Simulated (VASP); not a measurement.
# TiO2 (Fm-3m) in VASP: dielectric tensor with r2SCAN

Aim: the dielectric tensor of TiO2 with r2SCAN.

Everything below comes from runs of VASP 6.6.1. Logs are shortened: lines on timing, memory, paths and dates and some standing lists are left out, and cuts for length are marked.

**1. The cell of the first run**

Symmetry: Fm-3m, No. 225, cubic system. The conventional cell has a = 4.794 Å, b = 4.794 Å, c = 4.794 Å, α = 90.00°, β = 90.00°, γ = 90.00°. Ti (site symmetry m-3m) has 8 O at 2.08 Å within 2.7 Å. Within 2.7 Å of O (site symmetry -43m) lie 4 Ti at 2.08 Å and 6 O at 2.40 Å.

**2. Dielectric tensor, r2SCAN**

INCAR

```
  PREC = Accurate
  ENCUT = 520
  EDIFF = 1E-8
  ISMEAR = 0
  SIGMA = 0.01
  LREAL = False
  LASPH = True
  NELM = 80
  ALGO = Normal
  ISIF = 2
  LWAVE = False
  LCHARG = False
  METAGGA = R2SCAN
  LMIXTAU = True
  LCALCEPS = True
```

KPOINTS

```
Automatic mesh
0
Gamma
  8 8 8
```

POSCAR

```
TiO2
1.0
    0.0000000000      2.3968295068      2.3968295068
    2.3968295068      0.0000000000      2.3968295068
    2.3968295068      2.3968295068      0.0000000000
Ti O
1 2
Direct
    0.0000000000      0.0000000000      0.0000000000
    0.7500000000      0.7500000000      0.7500000000
    0.2500000000      0.2500000000      0.2500000000
```

Potentials or basis: VASP PAW PBE potentials, release 64 (Ti_sv, O).

On the command line:

```bash
> cat potpaw_PBE.64/Ti_sv/POTCAR potpaw_PBE.64/O/POTCAR > POTCAR
> mpirun -np 1 vasp_std > vasp.out
```

OUTCAR:

```text
PREC = Accurate
   ENCUT = 520
   EDIFF = 1E-8
   ISMEAR = 0
   LREAL = False
   LASPH = True
   NELM = 80
   ISIF = 2
   METAGGA = R2SCAN

 ion  position               nearest neighbor table
   1  0.000  0.000  0.000-   2 2.08   3 2.08   2 2.08   2 2.08   2 2.08   3 2.08   3 2.08   3 2.08

   2  0.750  0.750  0.750-   1 2.08   1 2.08   1 2.08   1 2.08
   3  0.250  0.250  0.250-   1 2.08   1 2.08   1 2.08   1 2.08

  LATTYP: Found a face centered cubic cell.
 ALAT       =     4.7936590136

  Lattice vectors:

 A1 = (   0.0000000000,   2.3968295068,   2.3968295068)
 A2 = (   2.3968295068,   0.0000000000,   2.3968295068)
 A3 = (   2.3968295068,   2.3968295068,   0.0000000000)

Analysis of symmetry for initial positions (statically):
=====================================================================
 Subroutine PRICEL returns:
 Original cell was already a primitive cell.

 Routine SETGRP: Setting up the symmetry group for a
 face centered cubic supercell.

 Subroutine GETGRP returns: Found 48 space group operations
 (whereof 48 operations were pure point group operations)
 out of a pool of 48 trial point group operations.

The static configuration has the point symmetry O_h .

Analysis of symmetry for dynamics (positions and initial velocities):
=====================================================================
 Subroutine PRICEL returns:
 Original cell was already a primitive cell.

 Routine SETGRP: Setting up the symmetry group for a
 face centered cubic supercell.

 Subroutine GETGRP returns: Found 48 space group operations
 (whereof 48 operations were pure point group operations)
 out of a pool of 48 trial point group operations.

The dynamic configuration has the point symmetry O_h .

 Subroutine INISYM returns: Found 48 space group operations
 (whereof 48 operations are pure point group operations),
 and found     1 'primitive' translations

----------------------------------------------------------------------------------------

                                     Primitive cell

  volume of cell :      27.5386

  direct lattice vectors                    reciprocal lattice vectors
     0.000000000  2.396829507  2.396829507    -0.208608914  0.208608914  0.208608914
     2.396829507  0.000000000  2.396829507     0.208608914 -0.208608914  0.208608914
     2.396829507  2.396829507  0.000000000     0.208608914  0.208608914 -0.208608914

  length of vectors
     3.389628795  3.389628795  3.389628795     0.361321238  0.361321238  0.361321238

  position of ions in fractional coordinates (direct lattice)
     0.000000000  0.000000000  0.000000000
     0.750000000  0.750000000  0.750000000
     0.250000000  0.250000000  0.250000000

  ion indices of the primitive-cell ions
   primitive index   ion index
                 1           1
                 2           2
                 3           3

----------------------------------------------------------------------------------------

 KPOINTS: Automatic mesh

Automatic generation of k-mesh.
 Grid dimensions read from file:
 generate k-points for:    8    8    8

 Generating k-lattice:

  Cartesian coordinates                     Fractional coordinates (reciprocal lattice)
    -0.026076114  0.026076114  0.026076114     0.125000000  0.000000000  0.000000000
     0.026076114 -0.026076114  0.026076114     0.000000000  0.125000000  0.000000000
     0.026076114  0.026076114 -0.026076114     0.000000000  0.000000000  0.125000000

  Length of vectors
     0.045165155  0.045165155  0.045165155

  Shift w.r.t. Gamma in fractional coordinates (k-lattice)
     0.000000000  0.000000000  0.000000000

 Subroutine IBZKPT returns following result:
 ===========================================

 Found     29 irreducible k-points:

 Following reciprocal coordinates:
            Coordinates               Weight
  0.000000  0.000000  0.000000      1.000000
  0.125000  0.000000  0.000000      8.000000
  0.250000  0.000000  0.000000      8.000000
  0.375000  0.000000  0.000000      8.000000
  0.500000  0.000000  0.000000      4.000000
  0.125000  0.125000  0.000000      6.000000
[... 16 lines left out ...]
  0.500000  0.250000  0.125000     48.000000
 -0.375000  0.250000  0.125000     24.000000
 [... further k-points ...]
   k-points           NKPTS =     29   k-points in BZ     NKDIM =     29   number of bands    NBANDS=     16
   number of dos      NEDOS =    301   number of ions     NIONS =      3
   total plane-waves  NPLWV =  21952
   dimension x,y,z NGX =    28 NGY =   28 NGZ =   28
   dimension x,y,z NGXF=    56 NGYF=   56 NGZF=   56
   ions per type =               1   2
   NGX,Y,Z   is equivalent  to a cutoff of  13.73, 13.73, 13.73 a.u.
   NGXF,Y,Z  is equivalent  to a cutoff of  27.47, 27.47, 27.47 a.u.
 SYSTEM =  unknown system
   PREC   = accura    normal or accurate (medium, high low for compatibility)
   ISTART =      0    job   : 0-new  1-cont  2-samecut
   ICHARG =      2    charge: 1-file 2-atom 10-const
   ISPIN  =      1    spin polarized calculation?
   LNONCOLLINEAR =      F non collinear calculations
   LSORBIT =      F    spin-orbit coupling
   LASPH  =      T    aspherical Exc in radial PAW
   ENCUT  =  520.0 eV  38.22 Ry    6.18 a.u.   6.30  6.30  6.30*2*pi/ulx,y,z
   NELM   =     80;   NELMIN=  2; NELMDL= -5     # of ELM steps
   EDIFF  = 0.1E-07   stopping-criterion for ELM
   LREAL  =      F    real-space projection
   EDIFFG = 0.1E-06   stopping-criterion for IOM
   NSW    =      0    number of steps for IOM
   IBRION =     -1    ionic relax: 0-MD 1-quasi-New 2-CG
   NFREE  =      0    steps in history (QN), initial steepest desc. (CG)
   ISIF   =      2    stress and relaxation
   ISYM   =      2    0-nonsym 1-usesym 2-fastsym
   POTIM  = 0.5000    time-step for ionic-motion
   TEBEG  =    0.0;   TEEND  =   0.0 temperature during run
   PSTRESS=    0.0 pullay stress
   NELECT =      24.0000    total number of electrons
   NUPDOWN=      -1.0000    fix difference up-down
   EMIN   =  10.00;   EMAX   =-10.00  energy-range for DOS
   EFERMI =   0.00;   METHOD = LEGACY
   ISMEAR =     0;   SIGMA  =   0.01  broadening in eV -4-tet -1-fermi 0-gaus
   EFERMI_NEDOS =   21; number of points for ismear=-14 and -15
   IALGO  =     38    algorithm
   IMIX   =      4    mixing-type and parameters
     AMIX     =   0.40;   BMIX     =  1.00
     AMIX_MAG =   1.60;   BMIX_MAG =  1.00
  volume/ion in A,a.u.               =       9.18        61.95
  Fermi-wavevector in a.u.,A,eV,Ry     =   1.563741  2.955042 33.270127  2.445285
  Thomas-Fermi vector in A             =   2.666467
   LORBIT       =      0    0 simple, 1 ext, 2 COOP (PROOUT), +10 PAW based schemes
   METAGGA = R2SCAN    functional components
   LHFCALC =     F    Hartree Fock is set to
   AEXX    =    0.0000 exact exchange contribution
   IVDW    =     0    specifies the selected vdW correction
   LEPSILON=     F    determine dielectric tensor
   LRPA    =     F    only Hartree local field effects (RPA)
   LRPA       =     F
 non-spin polarized calculation
 Gauss-broadening in eV      SIGMA  =   0.01
  energy-cutoff  :      520.00
  volume of cell :       27.54
 maximum number of plane-waves:       754
 NGX is ok and might be reduce to    28
   NGX = 13   NGY = 13   NGZ = 13

 Total electronic dipole moment: p[elc]=(     0.00000    -0.00000     0.00000 ) |e| Angst

 number of electron      23.9999996 magnetization

 Free energy of the ion-electron system (eV)
  ---------------------------------------------------
  ext. energy  EPLUGINS =         0.00000000
  ---------------------------------------------------
  free energy    TOTEN  =       -34.10084172 eV

  energy without entropy =      -34.10084172  energy(sigma->0) =      -34.10084172

 E-fermi :   7.3195     XC(G=0): -13.0577

 val. band max:        7.1245290392   @ k =   0.5000   0.5000   0.0000
 cond. band min:   10000.0000000000   @ k =   0.0000   0.0000   0.0000
 fundamental gap:   9992.8754709608
 Fermi energy:         7.3195350200

 k-point     1 :       0.0000    0.0000    0.0000
  band No.  band energies     occupation
      1     -52.8773      2.00000
      2     -27.9110      2.00000
      3     -27.9110      2.00000
      4     -27.9110      2.00000
      5     -13.6352      2.00000
      6      -9.8192      2.00000
[... 433 lines left out ...]
      3     -28.0160      2.00000
      4     -27.9589      2.00000
      5     -11.8052      2.00000
      6     -11.4371      2.00000
[... 8 lines left out ...]
     15   10000.0000      0.00000
     16   10000.0000      0.00000

 [... further k-points ...]

------------------------ aborting loop because EDIFF is reached ----------------------------------------

            Ionic dipole moment: p[ion]=(     0.00000     0.00000     0.00000 ) |e| Angst

 Total electronic dipole moment: p[elc]=(     0.00000     0.00000     0.01169 ) |e| Angst

 MACROSCOPIC STATIC DIELECTRIC TENSOR (including local field effects)
 ------------------------------------------------------
           8.679955     0.000000     0.000000
          -0.000000     8.679955     0.000000
          -0.000000     0.000000     8.679955
 ------------------------------------------------------

 PIEZOELECTRIC TENSOR (including local field effects) (e Angst)
          XX          YY          ZZ          XY          YZ          ZX
  --------------------------------------------------------------------------------
  x     0.00000     0.00000     0.00000     0.00000     0.00000     0.00000
  y     0.00000     0.00000     0.00000     0.00000     0.00000     0.00000
  z     0.00000     0.00000     0.00000     0.00000     0.00000     0.00000

 PIEZOELECTRIC TENSOR (including local field effects) (C/m^2)
          XX          YY          ZZ          XY          YZ          ZX
  --------------------------------------------------------------------------------
  x     0.00000     0.00000     0.00000     0.00000     0.00000     0.00000
  y     0.00000     0.00000     0.00000     0.00000     0.00000     0.00000
  z     0.00000     0.00000     0.00000     0.00000     0.00000     0.00000

 BORN EFFECTIVE CHARGES (including local field effects) (in |e|, cummulative output)
 ---------------------------------------------------------------------------------
 ion    1
    1     6.34785     0.00000    -0.00000
    2     0.00000     6.34785     0.00000
    3    -0.00000     0.00000     6.34785
 ion    2
    1    -3.17393     0.00000     0.00000
    2    -0.00000    -3.17393     0.00000
    3     0.00000    -0.00000    -3.17393
 ion    3
    1    -3.17393     0.00000     0.00000
    2     0.00000    -3.17393     0.00000
    3    -0.00000     0.00000    -3.17393

  FORCE on cell =-STRESS in cart. coord.  units (eV):
  Direction    XX          YY          ZZ          XY          YZ          ZX
  --------------------------------------------------------------------------------------
  -------------------------------------------------------------------------------------
  Total        0.2654883      0.2654883      0.2654883      0.0000000     -0.0000000      0.0000000
  in kB       15.4459449     15.4459449     15.4459449      0.0000000     -0.0000000      0.0000000
  external PRESSURE =      15.4459449 kB  Pullay stress =       0.0000000 kB

 VOLUME and BASIS-vectors are now :
 -----------------------------------------------------------------------------
  energy-cutoff  :      520.00
  volume of cell :       27.54
      direct lattice vectors                 reciprocal lattice vectors
     0.000000000  2.396829507  2.396829507    -0.208608914  0.208608914  0.208608914
     2.396829507  0.000000000  2.396829507     0.208608914 -0.208608914  0.208608914
     2.396829507  2.396829507  0.000000000     0.208608914  0.208608914 -0.208608914

 POSITION                                       TOTAL-FORCE (eV/Angst)
 -----------------------------------------------------------------------------------
      0.00000      0.00000      0.00000        -0.000000      0.000000     -0.000000
      3.59524      3.59524      3.59524         0.000000     -0.000000      0.000000
      1.19841      1.19841      1.19841        -0.000000      0.000000      0.000000
 -----------------------------------------------------------------------------------
    total drift:                                0.000000     -0.000000      0.000000

  FREE ENERGIE OF THE ION-ELECTRON SYSTEM (eV)
  ---------------------------------------------------
  free  energy   TOTEN  =       -34.1008417205 eV

  energy  without entropy=      -34.1008417205  energy(sigma->0) =      -34.10084172
```

It took 47 min on 1 thread of Intel Xeon 6975P-C (Granite Rapids), shared host; peak memory 0.39 GiB.

Results:

- Band gap on the k mesh: 1.55 eV (least direct gap 2.24 eV)
- Electronic dielectric tensor (diagonal): 8.68
- Born charges (mean of the diagonal): Ti +6.35; O -3.17 e

Electronic dielectric tensor:
```
8.68 0.00 0.00
0.00 8.68 0.00
0.00 0.00 8.68
```

Born effective charge tensors (e):
atom 1, Ti
```
6.35 0.00 0.00
0.00 6.35 0.00
0.00 0.00 6.35
```
atom 2, O
```
-3.17  0.00  0.00
 0.00 -3.17  0.00
 0.00  0.00 -3.17
```
atom 3, O
```
-3.17  0.00  0.00
 0.00 -3.17  0.00
 0.00  0.00 -3.17
```

Dipole moments of the cell (e·Å, modulo the quantum; the electronic one includes what the last applied field induces): ionic 0.000, 0.000, 0.000; electronic 0.000, 0.000, 0.012

Caveat: the PAW data sets were made with another functional, which shifts forces and pressure a little.

Where the log of VASP gives a gap of about 10000 eV, its empty bands hold a placeholder energy. The results here don't use that gap.

A closer look at the VASP input:

The output of the VASP run above holds a warning:

```
One or more components of EFIELD_PEAD are too large for comfort. In
all probability, you are too near to the onset of Zener tunneling.
Possible SOLUTIONS:
) Choose a smaller electric field.
) Use a less dense grid of k-points.
```

The finite field is too strong for this gap and k mesh. Near the onset of Zener tunnelling the polarised state is no longer stable, and the response needn't be linear. A weaker field also needs a tight EDIFF, as the signal shrinks with it.

So the calculation was run again with this line in the INCAR, and nothing else changed:

```
EFIELD_PEAD = 0.002 0.002 0.002
```

The warning no longer appears.

|  | first run | second run |
| --- | --- | --- |
| electronic dielectric constant, mean of the diagonal | 8.68 | 8.37 |
| largest Born charge in size, mean of the diagonal (e) | 6.35 | 6.12 |

With the change the largest Born charge falls by 0.23 e and the dielectric constant falls by 0.31 (3.6 %). The weaker field's signal is nearer the noise of the electronic convergence, so the difference is a guide to the uncertainty rather than a correction.

Both runs used VASP 6.6.1, the later one in a build with local bug fixes that don't change this comparison. The second took 51 min on one core of an Intel Xeon Platinum 8375C, on a shared host.
